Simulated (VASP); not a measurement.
# MgB2 (P6/mmm) in VASP: notebook

MgB2 is run at these levels: PBE; tasks: single point.

All numbers are computed with VASP 6.6.1; they aren't measurements. Logs are shortened: lines on timing, memory, paths and dates and some standing lists are left out, and cuts for length are marked.

### 1 The cell of the first run

Symmetry: P6/mmm, No. 191, hexagonal system. Conventional cell: a = 3.211 Å, b = 3.211 Å, c = 3.476 Å, α = 90.00°, β = 90.00°, γ = 120.00°. Mg (site symmetry 6/mmm) has 12 B at 2.54 Å and 6 Mg at 3.21 Å within 3.4 Å. B (site symmetry -6m2) has 3 B at 1.85 Å within 2.5 Å.

### 2 Single point, PBE (biaxial strain in the a-b plane: +4.5 %, then relaxed in part)

File INCAR:

```
  ALGO = Normal
  EDIFF = 1E-6
  ENCUT = 520
  GGA = PE
  ISIF = 2
  ISMEAR = 0
  LASPH = T
  LCHARG = F
  LREAL = F
  LWAVE = F
  NBANDS = 11
  NELM = 80
  PREC = Accurate
  SIGMA = 0.1
```

File KPOINTS:

```
k-points
0
Gamma
  15 15 12
```

File POSCAR:

```
MgB2
1.0
    3.2110413655      0.0000000000      0.0000000000
   -1.6055206828      2.7808433951      0.0000000000
    0.0000000000      0.0000000000      3.4763141105
Mg B
1 2
Direct
    0.0000000000      0.0000000000      0.0000000000
    0.6666666667      0.3333333333      0.5000000000
    0.3333333333      0.6666666667      0.5000000000
```

Potentials or basis: VASP PAW PBE potentials, release 64 (Mg, B).

Launch:

```console
$ cat potpaw_PBE.64/Mg/POTCAR potpaw_PBE.64/B/POTCAR > POTCAR
$ mpirun -np 1 vasp_std > vasp.out
```

OUTCAR:

```text
EDIFF = 1E-6
   ENCUT = 520
   GGA = PE
   ISIF = 2
   ISMEAR = 0
   LASPH = T
   LREAL = F
   NELM = 80
   PREC = Accurate

 ion  position               nearest neighbor table
   1  0.000  0.000  0.000-   2 2.54   3 2.54   2 2.54   3 2.54   2 2.54   2 2.54   3 2.54   3 2.54
                             2 2.54   2 2.54   3 2.54   3 2.54
   2  0.667  0.333  0.500-   3 1.85   3 1.85   3 1.85   1 2.54   1 2.54   1 2.54   1 2.54   1 2.54
                             1 2.54
   3  0.333  0.667  0.500-   2 1.85   2 1.85   2 1.85   1 2.54   1 2.54   1 2.54   1 2.54   1 2.54
                             1 2.54

  LATTYP: Found a hexagonal cell.
 ALAT       =     3.2110413655
 C/A-ratio  =     1.0826126838

  Lattice vectors:

 A1 = (   3.2110413655,   0.0000000000,   0.0000000000)
 A2 = (  -1.6055206828,   2.7808433951,   0.0000000000)
 A3 = (   0.0000000000,   0.0000000000,   3.4763141105)

Analysis of symmetry for initial positions (statically):
=====================================================================
 Subroutine PRICEL returns:
 Original cell was already a primitive cell.

 Routine SETGRP: Setting up the symmetry group for a
 hexagonal supercell.

 Subroutine GETGRP returns: Found 24 space group operations
 (whereof 24 operations were pure point group operations)
 out of a pool of 24 trial point group operations.

The static configuration has the point symmetry D_6h.

Analysis of symmetry for dynamics (positions and initial velocities):
=====================================================================
 Subroutine PRICEL returns:
 Original cell was already a primitive cell.

 Routine SETGRP: Setting up the symmetry group for a
 hexagonal supercell.

 Subroutine GETGRP returns: Found 24 space group operations
 (whereof 24 operations were pure point group operations)
 out of a pool of 24 trial point group operations.

The dynamic configuration has the point symmetry D_6h.

 Subroutine INISYM returns: Found 24 space group operations
 (whereof 24 operations are pure point group operations),
 and found     1 'primitive' translations

----------------------------------------------------------------------------------------

                                     Primitive cell

  volume of cell :      31.0414

  direct lattice vectors                    reciprocal lattice vectors
     3.211041365  0.000000000  0.000000000     0.311425449  0.179801567  0.000000000
    -1.605520683  2.780843395  0.000000000     0.000000000  0.359603134  0.000000000
     0.000000000  0.000000000  3.476314111     0.000000000  0.000000000  0.287661002

  length of vectors
     3.211041365  3.211041366  3.476314111     0.359603134  0.359603134  0.287661002

  position of ions in fractional coordinates (direct lattice)
     0.000000000  0.000000000  0.000000000
     0.666666667  0.333333333  0.500000000
     0.333333333  0.666666667  0.500000000

  ion indices of the primitive-cell ions
   primitive index   ion index
                 1           1
                 2           2
                 3           3

----------------------------------------------------------------------------------------

 KPOINTS: k-points

Automatic generation of k-mesh.
 Grid dimensions read from file:
 generate k-points for:   15   15   12

 Generating k-lattice:

  Cartesian coordinates                     Fractional coordinates (reciprocal lattice)
     0.020761697  0.011986771  0.000000000     0.066666667  0.000000000  0.000000000
     0.000000000  0.023973542  0.000000000     0.000000000  0.066666667  0.000000000
     0.000000000  0.000000000  0.023971750     0.000000000  0.000000000  0.083333333

  Length of vectors
     0.023973542  0.023973542  0.023971750

  Shift w.r.t. Gamma in fractional coordinates (k-lattice)
     0.000000000  0.000000000  0.000000000

 Subroutine IBZKPT returns following result:
 ===========================================

 Found    189 irreducible k-points:

 Following reciprocal coordinates:
            Coordinates               Weight
  0.000000  0.000000  0.000000      1.000000
  0.066667 -0.000000  0.000000      6.000000
  0.133333  0.000000  0.000000      6.000000
  0.200000 -0.000000  0.000000      6.000000
  0.266667  0.000000  0.000000      6.000000
  0.333333  0.000000  0.000000      6.000000
[... 16 lines left out ...]
  0.333333  0.200000  0.000000     12.000000
  0.400000  0.200000  0.000000      6.000000
 [... further k-points ...]
   k-points           NKPTS =    189   k-points in BZ     NKDIM =    189   number of bands    NBANDS=     11
   number of dos      NEDOS =    301   number of ions     NIONS =      3
   total plane-waves  NPLWV =  16128
   dimension x,y,z NGX =    24 NGY =   24 NGZ =   28
   dimension x,y,z NGXF=    48 NGYF=   48 NGZF=   56
   ions per type =               1   2
   NGX,Y,Z   is equivalent  to a cutoff of  12.43, 12.43, 13.39 a.u.
   NGXF,Y,Z  is equivalent  to a cutoff of  24.85, 24.85, 26.78 a.u.
 SYSTEM =  unknown system
   PREC   = accura    normal or accurate (medium, high low for compatibility)
   ISTART =      0    job   : 0-new  1-cont  2-samecut
   ICHARG =      2    charge: 1-file 2-atom 10-const
   ISPIN  =      1    spin polarized calculation?
   LNONCOLLINEAR =      F non collinear calculations
   LSORBIT =      F    spin-orbit coupling
   LASPH  =      T    aspherical Exc in radial PAW
   ENCUT  =  520.0 eV  38.22 Ry    6.18 a.u.   5.97  5.97  6.46*2*pi/ulx,y,z
   NELM   =     80;   NELMIN=  2; NELMDL= -5     # of ELM steps
   EDIFF  = 0.1E-05   stopping-criterion for ELM
   LREAL  =      F    real-space projection
   EDIFFG = 0.1E-04   stopping-criterion for IOM
   NSW    =      0    number of steps for IOM
   IBRION =     -1    ionic relax: 0-MD 1-quasi-New 2-CG
   NFREE  =      0    steps in history (QN), initial steepest desc. (CG)
   ISIF   =      2    stress and relaxation
   ISYM   =      2    0-nonsym 1-usesym 2-fastsym
   POTIM  = 0.5000    time-step for ionic-motion
   TEBEG  =    0.0;   TEEND  =   0.0 temperature during run
   PSTRESS=    0.0 pullay stress
   NELECT =       8.0000    total number of electrons
   NUPDOWN=      -1.0000    fix difference up-down
   EMIN   =  10.00;   EMAX   =-10.00  energy-range for DOS
   EFERMI =   0.00;   METHOD = LEGACY
   ISMEAR =     0;   SIGMA  =   0.10  broadening in eV -4-tet -1-fermi 0-gaus
   EFERMI_NEDOS =   21; number of points for ismear=-14 and -15
   IALGO  =     38    algorithm
   IMIX   =      4    mixing-type and parameters
     AMIX     =   0.40;   BMIX     =  1.00
     AMIX_MAG =   1.60;   BMIX_MAG =  1.00
  volume/ion in A,a.u.               =      10.35        69.83
  Fermi-wavevector in a.u.,A,eV,Ry     =   1.041816  1.968747 14.767499  1.085381
  Thomas-Fermi vector in A             =   2.176454
   LORBIT       =      0    0 simple, 1 ext, 2 COOP (PROOUT), +10 PAW based schemes
   GGA     = PE    functional components
   LHFCALC =     F    Hartree Fock is set to
   AEXX    =    0.0000 exact exchange contribution
   IVDW    =     0    specifies the selected vdW correction
   LEPSILON=     F    determine dielectric tensor
   LRPA    =     F    only Hartree local field effects (RPA)
 non-spin polarized calculation
 Gauss-broadening in eV      SIGMA  =   0.10
  energy-cutoff  :      520.00
  volume of cell :       31.04
 maximum number of plane-waves:       853
 NGX is ok and might be reduce to    24
   NGX = 11   NGY = 11   NGZ = 13

 number of electron       8.0000000 magnetization

 Free energy of the ion-electron system (eV)
  ---------------------------------------------------
  ext. energy  EPLUGINS =         0.00000000
  ---------------------------------------------------
  free energy    TOTEN  =       -15.17401931 eV

  energy without entropy =      -15.17008832  energy(sigma->0) =      -15.17205382

 E-fermi :   4.7733     XC(G=0): -10.6716

 val. band max:        4.7679009611   @ k =   0.0667   0.0667   0.5000
 cond. band min:       4.7814104968   @ k =   0.4000  -0.0000   0.0000
 fundamental gap:      0.0135095357
 Fermi energy:         4.7732843889

 k-point     1 :       0.0000    0.0000    0.0000
  band No.  band energies     occupation
      1      -7.1943      2.00000
      2       2.5314      2.00000
      3       4.8615      0.21197
      4       4.8615      0.21197
      5       7.1472      0.00000
      6      10.2798      0.00000
      7      10.2798      0.00000
      8      11.3221      0.00000
      9      13.8606      0.00000
     10      16.0730      0.00000
     11      20.5485      0.00000

 k-point     2 :       0.0667   -0.0000    0.0000
  band No.  band energies     occupation
      1      -7.1226      2.00000
      2       2.5999      2.00000
      3       4.4635      1.99999
      4       4.6886      1.76897
      5       7.2067      0.00000
      6      10.2114      0.00000
      7      10.5946      0.00000
      8      11.5559      0.00000
      9      13.6356      0.00000
     10      16.4518      0.00000
     11      20.1035      0.00000

 k-point     3 :       0.1333    0.0000    0.0000
  band No.  band energies     occupation
      1      -6.9080      2.00000
      2       2.8042      2.00000
      3       3.4845      2.00000
      4       4.2711      2.00000
      5       7.3889      0.00000
      6       9.9147      0.00000
      7      11.4340      0.00000
      8      12.2263      0.00000
      9      13.0037      0.00000
     10      17.4457      0.00000
     11      19.1833      0.00000
[... 267 lines left out ...]
 k-point    23 :       0.3333    0.2000    0.0000
  band No.  band energies     occupation
      1      -3.8298      2.00000
      2      -1.7432      2.00000
      3       0.4947      2.00000
      4       5.5343      0.00000
      5       8.0689      0.00000
      6      10.1595      0.00000
      7      10.9198      0.00000
      8      12.4483      0.00000
      9      14.5099      0.00000
     10      15.6908      0.00000
     11      16.5549      0.00000

 k-point    24 :       0.4000    0.2000    0.0000
  band No.  band energies     occupation
      1      -3.2121      2.00000
      2      -2.4476      2.00000
      3       0.4025      2.00000
      4       5.8810      0.00000
      5       7.6530      0.00000
      6      10.4994      0.00000
      7      10.7798      0.00000
      8      12.3399      0.00000
      9      14.3709      0.00000
     10      16.0301      0.00000
     11      16.8625      0.00000

 [... further k-points ...]
[... 5 lines left out ...]
  --------------------------------------------------------------------------------------
  -------------------------------------------------------------------------------------
  Total       -3.3849994     -3.3849994     -0.0715391      0.0000000      0.0000000      0.0000000
  in kB     -174.7140090   -174.7140090     -3.6924319      0.0000000      0.0000000      0.0000000
  external PRESSURE =    -117.7068167 kB  Pullay stress =       0.0000000 kB

 VOLUME and BASIS-vectors are now :
 -----------------------------------------------------------------------------
  energy-cutoff  :      520.00
  volume of cell :       31.04
      direct lattice vectors                 reciprocal lattice vectors
     3.211041365  0.000000000  0.000000000     0.311425449  0.179801567  0.000000000
    -1.605520683  2.780843395  0.000000000     0.000000000  0.359603134  0.000000000
     0.000000000  0.000000000  3.476314111     0.000000000  0.000000000  0.287661002

 POSITION                                       TOTAL-FORCE (eV/Angst)
 -----------------------------------------------------------------------------------
      0.00000      0.00000      0.00000        -0.000000      0.000000      0.000000
      1.60552      0.92695      1.73816        -0.000000     -0.000000     -0.000000
     -0.00000      1.85390      1.73816         0.000000      0.000000      0.000000
 -----------------------------------------------------------------------------------
    total drift:                                0.000000     -0.000000      0.000000

  FREE ENERGIE OF THE ION-ELECTRON SYSTEM (eV)
  ---------------------------------------------------
  free  energy   TOTEN  =       -15.1740193127 eV

  energy  without entropy=      -15.1700883227  energy(sigma->0) =      -15.17205382
```

It took 15 s on 1 thread of Intel Xeon 6975P-C (Granite Rapids), shared host; peak memory 0.19 GiB.

What came out:

| Item | Value |
| --- | --- |
| Free energy | -15.1740 eV |
| Pressure | -11.8 GPa |
| Band gap on the k mesh | zero (band 4 reaches 6.79 eV, above the bottom of band 5 at 2.81 eV) |

Levels at points of the mesh, in eV from the Fermi level:
| k point | band 1 | band 2 | band 3 | band 4 | band 5 | band 6 | band 7 | band 8 | band 9 |
| --- | --- | --- | --- | --- | --- | --- | --- | --- | --- |
| (0.00, 0.00, 0.00) | -11.97 | -2.24 | 0.09 | 0.09 | 2.37 | 5.51 | 5.51 | 6.55 | 9.09 |
| (0.00, 0.00, 0.50) | -10.62 | -6.93 | 0.53 | 0.53 | 5.97 | 5.97 | 6.99 | 8.20 | 10.78 |

Caveat: the cell differs from its parent crystal (biaxial strain in the a-b plane: +4.5 %, then relaxed in part).

(Continued in part 2 of 2.)

The «fundamental gap» in VASP's log is the distance between the sampled levels on either side of the Fermi energy, which even a metal has on a finite mesh.
